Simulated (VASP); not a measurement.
# TeI6 (Pm-3m) in VASP: notebook

Runs on TeI6. Level: PBE. Tasks: single point, relaxation of cell and atoms.

All numbers are computed with VASP 6.6.1; they aren't measurements. Logs are shortened: lines on timing, memory, paths and dates and some standing lists are left out, and cuts for length are marked.

## Step 1: The cell of the first run

The structure is cubic, space group Pm-3m (No. 221). The conventional cell has a = 6.675 Å, b = 6.675 Å, c = 6.675 Å, α = 90.00°, β = 90.00°, γ = 90.00°. Within 4.4 Å of Te (site symmetry m-3m) lie 6 I at 3.34 Å. Within 4.4 Å of I (site symmetry 4/mmm) lie 2 Te at 3.34 Å and 4 I at 3.34 Å. I (site symmetry 4/mmm) has 4 I at 3.34 Å within 4.4 Å.

## Step 2: Single point, PBE

Contents of INCAR:

```
SYSTEM = TeI6
ALGO = Normal
EDIFF = 1E-6
ENCUT = 520
GGA = PE
ISIF = 2
ISMEAR = 0
LASPH = .True.
LCHARG = .False.
LREAL = .False.
LWAVE = .False.
NBANDS = 33
NELM = 100
PREC = Accurate
SIGMA = 0.1
```

Contents of KPOINTS:

```
k-points
0
Gamma
  6 6 6
  0 0 0
```

Contents of POSCAR:

```
TeI6
1.0
    6.6751342732      0.0000000000      0.0000000000
    0.0000000000      6.6751342732      0.0000000000
    0.0000000000      0.0000000000      6.6751342732
Te I
1 6
Direct
    0.5000000000      0.5000000000      0.5000000000
    0.0000000000      0.5000000000      0.5000000000
    0.5000000000      0.0000000000      0.5000000000
    0.5000000000      0.5000000000      0.0000000000
    0.5000000000      0.0000000000      0.0000000000
    0.0000000000      0.5000000000      0.0000000000
    0.0000000000      0.0000000000      0.5000000000
```

Potentials or basis: VASP PAW PBE potentials, release 64 (Te, I).

Started as:

```bash
> cat potpaw_PBE.64/Te/POTCAR potpaw_PBE.64/I/POTCAR > POTCAR
> mpirun -np 1 vasp_std > vasp.out
```

OUTCAR:

```text
SYSTEM = TeI6
   EDIFF = 1E-6
   ENCUT = 520
   GGA = PE
   ISIF = 2
   ISMEAR = 0
   LASPH = .True.
   LREAL = .False.
   NELM = 100
   PREC = Accurate

 ion  position               nearest neighbor table
   1  0.500  0.500  0.500-   2 3.34   3 3.34   4 3.34   4 3.34   3 3.34   2 3.34
   2  0.000  0.500  0.500-   1 3.34   6 3.34   7 3.34   6 3.34   7 3.34   1 3.34
   3  0.500  0.000  0.500-   1 3.34   5 3.34   7 3.34   5 3.34   1 3.34   7 3.34
   4  0.500  0.500  0.000-   1 3.34   5 3.34   6 3.34   1 3.34   5 3.34   6 3.34
   5  0.500  0.000  0.000-   3 3.34   4 3.34   3 3.34   4 3.34
   6  0.000  0.500  0.000-   2 3.34   4 3.34   2 3.34   4 3.34
   7  0.000  0.000  0.500-   2 3.34   3 3.34   2 3.34   3 3.34

  LATTYP: Found a simple cubic cell.
 ALAT       =     6.6751342732

  Lattice vectors:

 A1 = (   6.6751342732,   0.0000000000,   0.0000000000)
 A2 = (   0.0000000000,   6.6751342732,   0.0000000000)
 A3 = (   0.0000000000,   0.0000000000,   6.6751342732)

Analysis of symmetry for initial positions (statically):
=====================================================================
 Subroutine PRICEL returns:
 Original cell was already a primitive cell.

 Routine SETGRP: Setting up the symmetry group for a
 simple cubic supercell.

 Subroutine GETGRP returns: Found 48 space group operations
 (whereof 48 operations were pure point group operations)
 out of a pool of 48 trial point group operations.

The static configuration has the point symmetry O_h .

Analysis of symmetry for dynamics (positions and initial velocities):
=====================================================================
 Subroutine PRICEL returns:
 Original cell was already a primitive cell.

 Routine SETGRP: Setting up the symmetry group for a
 simple cubic supercell.

 Subroutine GETGRP returns: Found 48 space group operations
 (whereof 48 operations were pure point group operations)
 out of a pool of 48 trial point group operations.

The dynamic configuration has the point symmetry O_h .

 Subroutine INISYM returns: Found 48 space group operations
 (whereof 48 operations are pure point group operations),
 and found     1 'primitive' translations

----------------------------------------------------------------------------------------

                                     Primitive cell

  volume of cell :     297.4267

  direct lattice vectors                    reciprocal lattice vectors
     6.675134273  0.000000000  0.000000000     0.149809721  0.000000000  0.000000000
     0.000000000  6.675134273  0.000000000     0.000000000  0.149809721  0.000000000
     0.000000000  0.000000000  6.675134273     0.000000000  0.000000000  0.149809721

  length of vectors
     6.675134273  6.675134273  6.675134273     0.149809721  0.149809721  0.149809721

  position of ions in fractional coordinates (direct lattice)
     0.500000000  0.500000000  0.500000000
     0.000000000  0.500000000  0.500000000
     0.500000000  0.000000000  0.500000000
     0.500000000  0.500000000  0.000000000
     0.500000000  0.000000000  0.000000000
     0.000000000  0.500000000  0.000000000
     0.000000000  0.000000000  0.500000000

  ion indices of the primitive-cell ions
   primitive index   ion index
                 1           1
                 2           2
                 3           3
                 4           4
                 5           5
                 6           6
                 7           7

----------------------------------------------------------------------------------------

 KPOINTS: k-points

Automatic generation of k-mesh.
 Grid dimensions read from file:
 generate k-points for:    6    6    6

 Generating k-lattice:

  Cartesian coordinates                     Fractional coordinates (reciprocal lattice)
     0.024968287  0.000000000  0.000000000     0.166666667  0.000000000  0.000000000
     0.000000000  0.024968287  0.000000000     0.000000000  0.166666667  0.000000000
     0.000000000  0.000000000  0.024968287     0.000000000  0.000000000  0.166666667

  Length of vectors
     0.024968287  0.024968287  0.024968287

  Shift w.r.t. Gamma in fractional coordinates (k-lattice)
     0.000000000  0.000000000  0.000000000

 Subroutine IBZKPT returns following result:
 ===========================================

 Found     20 irreducible k-points:

 Following reciprocal coordinates:
            Coordinates               Weight
  0.000000  0.000000  0.000000      1.000000
  0.166667  0.000000  0.000000      6.000000
  0.333333  0.000000  0.000000      6.000000
  0.500000  0.000000  0.000000      3.000000
  0.166667  0.166667  0.000000     12.000000
  0.333333  0.166667  0.000000     24.000000
[... 12 lines left out ...]
  0.500000  0.500000  0.333333      6.000000
  0.500000  0.500000  0.500000      1.000000
   k-points           NKPTS =     20   k-points in BZ     NKDIM =     20   number of bands    NBANDS=     33
   number of dos      NEDOS =    301   number of ions     NIONS =      7
   total plane-waves  NPLWV = 125000
   dimension x,y,z NGX =    50 NGY =   50 NGZ =   50
   dimension x,y,z NGXF=   100 NGYF=  100 NGZF=  100
   ions per type =               1   6
   NGX,Y,Z   is equivalent  to a cutoff of  12.45, 12.45, 12.45 a.u.
   NGXF,Y,Z  is equivalent  to a cutoff of  24.91, 24.91, 24.91 a.u.
 SYSTEM =  TeI6
   PREC   = accura    normal or accurate (medium, high low for compatibility)
   ISTART =      0    job   : 0-new  1-cont  2-samecut
   ICHARG =      2    charge: 1-file 2-atom 10-const
   ISPIN  =      1    spin polarized calculation?
   LNONCOLLINEAR =      F non collinear calculations
   LSORBIT =      F    spin-orbit coupling
   LASPH  =      T    aspherical Exc in radial PAW
   ENCUT  =  520.0 eV  38.22 Ry    6.18 a.u.  12.41 12.41 12.41*2*pi/ulx,y,z
   NELM   =    100;   NELMIN=  2; NELMDL= -5     # of ELM steps
   EDIFF  = 0.1E-05   stopping-criterion for ELM
   LREAL  =      F    real-space projection
   EDIFFG = 0.1E-04   stopping-criterion for IOM
   NSW    =      0    number of steps for IOM
   IBRION =     -1    ionic relax: 0-MD 1-quasi-New 2-CG
   NFREE  =      0    steps in history (QN), initial steepest desc. (CG)
   ISIF   =      2    stress and relaxation
   ISYM   =      2    0-nonsym 1-usesym 2-fastsym
   POTIM  = 0.5000    time-step for ionic-motion
   TEBEG  =    0.0;   TEEND  =   0.0 temperature during run
   PSTRESS=    0.0 pullay stress
   NELECT =      48.0000    total number of electrons
   NUPDOWN=      -1.0000    fix difference up-down
   EMIN   =  10.00;   EMAX   =-10.00  energy-range for DOS
   EFERMI =   0.00;   METHOD = LEGACY
   ISMEAR =     0;   SIGMA  =   0.10  broadening in eV -4-tet -1-fermi 0-gaus
   EFERMI_NEDOS =   21; number of points for ismear=-14 and -15
   IALGO  =     38    algorithm
   IMIX   =      4    mixing-type and parameters
     AMIX     =   0.40;   BMIX     =  1.00
     AMIX_MAG =   1.60;   BMIX_MAG =  1.00
  volume/ion in A,a.u.               =      42.49       286.73
  Fermi-wavevector in a.u.,A,eV,Ry     =   0.891310  1.684331 10.808914  0.794433
  Thomas-Fermi vector in A             =   2.013113
   LORBIT       =      0    0 simple, 1 ext, 2 COOP (PROOUT), +10 PAW based schemes
   GGA     = PE    functional components
   LHFCALC =     F    Hartree Fock is set to
   AEXX    =    0.0000 exact exchange contribution
   IVDW    =     0    specifies the selected vdW correction
   LEPSILON=     F    determine dielectric tensor
   LRPA    =     F    only Hartree local field effects (RPA)
 non-spin polarized calculation
 Gauss-broadening in eV      SIGMA  =   0.10
  energy-cutoff  :      520.00
  volume of cell :      297.43
 maximum number of plane-waves:      8121
 NGX is ok and might be reduce to    50
   NGX = 25   NGY = 25   NGZ = 25

 number of electron      48.0000012 magnetization

 Free energy of the ion-electron system (eV)
  ---------------------------------------------------
  ext. energy  EPLUGINS =         0.00000000
  ---------------------------------------------------
  free energy    TOTEN  =       -10.35759632 eV

  energy without entropy =      -10.29908451  energy(sigma->0) =      -10.32834042

 E-fermi :   3.2239     XC(G=0):  -7.9947

 val. band max:        3.2183319740   @ k =   0.3333   0.3333   0.0000
 cond. band min:       3.2328136642   @ k =   0.3333   0.3333   0.1667
 fundamental gap:      0.0144816902
 Fermi energy:         3.2238569072

 k-point     1 :       0.0000    0.0000    0.0000
  band No.  band energies     occupation
      1     -10.6082      2.00000
      2      -9.9064      2.00000
      3      -9.9064      2.00000
      4      -8.6672      2.00000
      5      -8.6672      2.00000
      6      -8.4640      2.00000
[... 25 lines left out ...]
     32       7.8094      0.00000
     33       9.1117      0.00000

 k-point     2 :       0.1667    0.0000    0.0000
  band No.  band energies     occupation
      1     -10.5622      2.00000
      2      -9.9437      2.00000
      3      -9.8628      2.00000
      4      -8.7430      2.00000
      5      -8.6589      2.00000
      6      -8.4953      2.00000
[... 25 lines left out ...]
     32       8.0197      0.00000
     33       8.8762      0.00000

 k-point     3 :       0.3333    0.0000    0.0000
  band No.  band energies     occupation
      1     -10.4368      2.00000
      2     -10.0553      2.00000
      3      -9.7553      2.00000
      4      -8.9128      2.00000
      5      -8.6384      2.00000
      6      -8.5528      2.00000
[... 25 lines left out ...]
     32       8.4521      0.00000
     33       8.5004      0.00000

 k-point     4 :       0.5000    0.0000    0.0000
  band No.  band energies     occupation
      1     -10.3121      2.00000
      2     -10.1750      2.00000
      3      -9.6834      2.00000
      4      -9.0148      2.00000
      5      -8.6239      2.00000
      6      -8.5810      2.00000
[... 25 lines left out ...]
     32       8.7512      0.00000
     33       8.8666      0.00000

 k-point     5 :       0.1667    0.1667    0.0000
  band No.  band energies     occupation
      1     -10.5163      2.00000
      2      -9.9357      2.00000
      3      -9.8616      2.00000
      4      -8.7767      2.00000
      5      -8.6922      2.00000
      6      -8.5297      2.00000
[... 460 lines left out ...]
 k-point    18 :       0.5000    0.3333    0.3333
  band No.  band energies     occupation
      1      -9.9807      2.00000
      2      -9.9302      2.00000
      3      -9.7719      2.00000
      4      -9.0871      2.00000
      5      -8.9434      2.00000
      6      -8.9382      2.00000
[... 25 lines left out ...]
     32       9.5127      0.00000
     33       9.9622      0.00000

 k-point    19 :       0.5000    0.5000    0.3333
  band No.  band energies     occupation
      1      -9.8706      2.00000
      2      -9.8706      2.00000
      3      -9.8202      2.00000
      4      -9.1107      2.00000
      5      -9.0095      2.00000
      6      -9.0095      2.00000
[... 25 lines left out ...]
     32       9.9111      0.00000
     33      10.2984      0.00000

 k-point    20 :       0.5000    0.5000    0.5000
  band No.  band energies     occupation
      1      -9.8002      2.00000
      2      -9.8002      2.00000
      3      -9.8002      2.00000
      4      -9.1104      2.00000
      5      -9.1104      2.00000
      6      -9.1104      2.00000
[... 25 lines left out ...]
     32      10.5936      0.00000
     33      10.6394      0.00000

------------------------ aborting loop because EDIFF is reached ----------------------------------------

  FORCE on cell =-STRESS in cart. coord.  units (eV):
  Direction    XX          YY          ZZ          XY          YZ          ZX
  --------------------------------------------------------------------------------------
  -------------------------------------------------------------------------------------
  Total       -0.0386808     -0.0386808     -0.0386808     -0.0000000     -0.0000000      0.0000000
  in kB       -0.2083659     -0.2083659     -0.2083659     -0.0000000     -0.0000000      0.0000000
  external PRESSURE =      -0.2083659 kB  Pullay stress =       0.0000000 kB

 VOLUME and BASIS-vectors are now :
 -----------------------------------------------------------------------------
  energy-cutoff  :      520.00
  volume of cell :      297.43
      direct lattice vectors                 reciprocal lattice vectors
     6.675134273  0.000000000  0.000000000     0.149809721  0.000000000  0.000000000
     0.000000000  6.675134273  0.000000000     0.000000000  0.149809721  0.000000000
     0.000000000  0.000000000  6.675134273     0.000000000  0.000000000  0.149809721

 POSITION                                       TOTAL-FORCE (eV/Angst)
 -----------------------------------------------------------------------------------
      3.33757      3.33757      3.33757         0.000000      0.000000      0.000000
      0.00000      3.33757      3.33757         0.000000      0.000000      0.000000
      3.33757      0.00000      3.33757         0.000000      0.000000      0.000000
      3.33757      3.33757      0.00000         0.000000      0.000000      0.000000
      3.33757      0.00000      0.00000         0.000000      0.000000      0.000000
      0.00000      3.33757      0.00000         0.000000      0.000000      0.000000
      0.00000      0.00000      3.33757         0.000000      0.000000      0.000000
 -----------------------------------------------------------------------------------
    total drift:                                0.000000      0.000000      0.000000

  FREE ENERGIE OF THE ION-ELECTRON SYSTEM (eV)
  ---------------------------------------------------
  free  energy   TOTEN  =       -10.3575963225 eV

  energy  without entropy=      -10.2990845118  energy(sigma->0) =      -10.32834042
```

It took 2.8 min on 1 thread of AMD EPYC 7R43 (Zen 3), shared host; peak memory 0.4 GiB.

What came out:

- Free energy: -10.3576 eV
- Pressure: 0.0 GPa
- Band gap on the k mesh: zero (band 24 reaches 3.94 eV, above the bottom of band 25 at 1.89 eV)

Caveat: spin-orbit coupling is left out, which moves the levels of the heavy elements.

## Step 3: Relaxation of cell and atoms, PBE

Contents of INCAR:

```
ALGO = Normal ; EDIFF = 1E-7
EDIFFG = -0.01 ; ENCUT = 600
GGA = PE ; IBRION = 2
ISIF = 3 ; ISMEAR = 0
LASPH = True ; LCHARG = False
LREAL = False ; LWAVE = False
NELM = 100 ; NSW = 100
PREC = Accurate ; SIGMA = 0.1
```

Contents of KPOINTS:

```
k-points
0
Gamma
  6 6 6
```

POSCAR is that of step 2.

Potentials or basis: VASP PAW PBE potentials, release 64 (Te, I).

Started as:

```bash
> cat potpaw_PBE.64/Te/POTCAR potpaw_PBE.64/I/POTCAR > POTCAR
> mpirun -np 1 vasp_std > vasp.out
```

It took 3.3 min on 1 thread of AMD EPYC 7R43 (Zen 3), shared host; peak memory 0.44 GiB.

The run converged. Its results:

```yaml
Free_energy: -10.3575 eV
Pressure_after_relaxing: 0.0 GPa
```

Final structure:
```
Te I
1.0
     6.67513    0.00000    0.00000
     0.00000    6.67513    0.00000
     0.00000    0.00000    6.67513
Te I
1 6
Cartesian
  3.3376 3.3376 3.3376
  0.0000 3.3376 3.3376
  3.3376 0.0000 3.3376
  3.3376 3.3376 0.0000
  3.3376 0.0000 0.0000
  0.0000 3.3376 0.0000
  0.0000 0.0000 3.3376
```

Levels at points of the mesh, in eV from the Fermi level:
| k point | band 22 | band 23 | band 24 | band 25 | band 26 | band 27 |
| --- | --- | --- | --- | --- | --- | --- |
| (0.00, 0.00, 0.00) | 0.38 | 0.71 | 0.71 | 0.71 | 1.78 | 1.78 |
| (0.50, 0.00, 0.00) | -0.75 | 0.49 | 0.49 | 0.67 | 0.67 | 1.61 |
| (0.50, 0.50, 0.00) | -1.63 | -1.10 | -1.05 | -1.05 | 0.65 | 0.65 |
| (0.50, 0.50, 0.50) | -2.10 | -2.10 | -1.33 | -1.33 | -1.33 | -1.32 |

Caveat: the relaxation stopped at its first step, so nothing moved; the bands computed are all filled at some k points, so no gap is given; spin-orbit coupling is left out, which moves the levels of the heavy elements.

## Step 4: Single point, PBE

This run uses another cell than the first one, of 43.78 Å³/atom, 1.030 times its volume.

Contents of INCAR:

```
ALGO     = Normal         # electronic algorithm
EDIFF    = 1E-7           # SCF threshold, eV
ENCUT    = 520            # plane-wave cutoff, eV
GGA      = PE             # functional
ISIF     = 2              # what is computed and relaxed
ISMEAR   = 0              # smearing method
LASPH    = T              # aspherical terms in the spheres
LCHARG   = T              # write CHGCAR
LELF     = T              # ELF
LREAL    = F              # projectors in reciprocal space
LVHAR    = T            
LWAVE    = F              # write WAVECAR
NBANDS   = 33             # bands
NELM     = 100            # most SCF steps
PREC     = Accurate       # precision mode
SIGMA    = 0.1            # smearing width, eV
```

Contents of KPOINTS:

```
k-points
0
Gamma
  4 4 4
```

Changes to POSCAR since step 3:

```diff
@@ -2,5 +2,5 @@
 1.0
-    6.6751342732      0.0000000000      0.0000000000
-    0.0000000000      6.6751342732      0.0000000000
-    0.0000000000      0.0000000000      6.6751342732
+    6.7419906700      0.0000000000      0.0000000000
+    0.0000000000      6.7419906700      0.0000000000
+    0.0000000000      0.0000000000      6.7419906700
 Te I
```

Started as:

```bash
> cat potpaw_PBE.64/Te/POTCAR potpaw_PBE.64/I/POTCAR > POTCAR
> mpirun -np 1 vasp_std > vasp.out
```

Wall time 2 min (1 thread of AMD EPYC 7R43 (Zen 3), shared host); peak memory 0.34 GiB.

The run converged. Its results:

| Quantity | Value |
| --- | --- |
| Free energy | -10.3910 eV |
| Pressure | -0.8 GPa |
| Band gap on the k mesh | zero (band 24 reaches 3.64 eV, above the bottom of band 25 at 1.25 eV) |

Levels at points of the mesh, in eV from the Fermi level:
```tsv
k point	band 20	band 21	band 22	band 23	band 24	band 25	band 26	band 27	band 28	band 29
(0.00, 0.00, 0.00)	0.54	0.54	0.54	0.96	0.96	0.96	1.68	1.68	1.68	3.96
(0.50, 0.00, 0.00)	-1.20	-1.20	-0.69	0.67	0.67	0.92	0.92	1.51	1.51	4.23
(0.50, 0.50, 0.00)	-1.40	-1.34	-1.32	-1.13	-1.13	-0.68	0.90	0.90	1.21	6.09
(0.50, 0.50, 0.50)	-1.69	-1.66	-1.66	-1.66	-1.42	-1.42	-1.42	-0.87	-0.87	6.42
```

Caveat: spin-orbit coupling is left out, which moves the levels of the heavy elements.

## Step 5: The runs side by side

| task | cell | k mesh | cutoff (eV) | gap on the mesh (eV) | pressure (GPa) |
| --- | --- | --- | --- | --- | --- |
| single point | a = 6.675 Å, 7 atoms | 6 × 6 × 6 | 520 | none | 0.0 |
| relaxation of cell and atoms | relaxed from a = 6.675 Å, 7 atoms | 6 × 6 × 6 | 600 | - | 0.0 |
| single point | a = 6.742 Å, 7 atoms | 4 × 4 × 4 | 520 | none | -0.8 |

Alike in all rows: level PBE; potentials or basis VASP PAW PBE potentials, release 64 (Te, I); no spin polarisation; smearing gaussian 0.1 eV.

Caveats: spin-orbit coupling is left out, which moves the levels of the heavy elements; the relaxation stopped at its first step, so nothing moved (some runs); the bands computed are all filled at some k points, so no gap is given (some runs).

Total energies depend on the potentials used, so only differences within one code and one set of settings carry meaning.

The «fundamental gap» in VASP's log is the distance between the sampled levels on either side of the Fermi energy, which even a metal has on a finite mesh.

Follow-up:

There is a warning in the output of one of the VASP runs behind these results (TeI6, PBE, 6×6×6 mesh):

```
Your highest band is occupied at some k-points! Unless you are
performing a calculation for an insulator or semiconductor, without
unoccupied bands, you have included TOO FEW BANDS!! Please increase
the parameter NBANDS in file INCAR to ensure that the highest band
is unoccupied at all k-points. It is always recommended to include
a few unoccupied bands to accelerate the convergence of
molecular-dynamics runs (even for insulators or semiconductors),
since the presence of unoccupied bands improves wavefunction
prediction and helps to suppress 'band-crossings'.
```

With 28 bands the highest one wasn't always empty. A run without an empty band can't tell whether further states should be occupied, and if they should, its results are off.

So the calculation was run again with this line in the INCAR, all else as before:

```
NBANDS = 40
```

The warning no longer appears.

|  | first run | second run |
| --- | --- | --- |
| energy per atom, σ → 0 (eV) | -1.4755 | -1.4755 |
| relaxed volume per atom (Å³) | 42.49 | 42.49 |
| relaxed length of the first cell vector (Å) | 6.675 | 6.675 |

Here the values hardly move, which could only be known by checking.

Both runs used VASP 6.6.1, the later one in a build with local bug fixes. The second took 224 s on one core of an Intel Xeon 6975P-C, on a shared host.
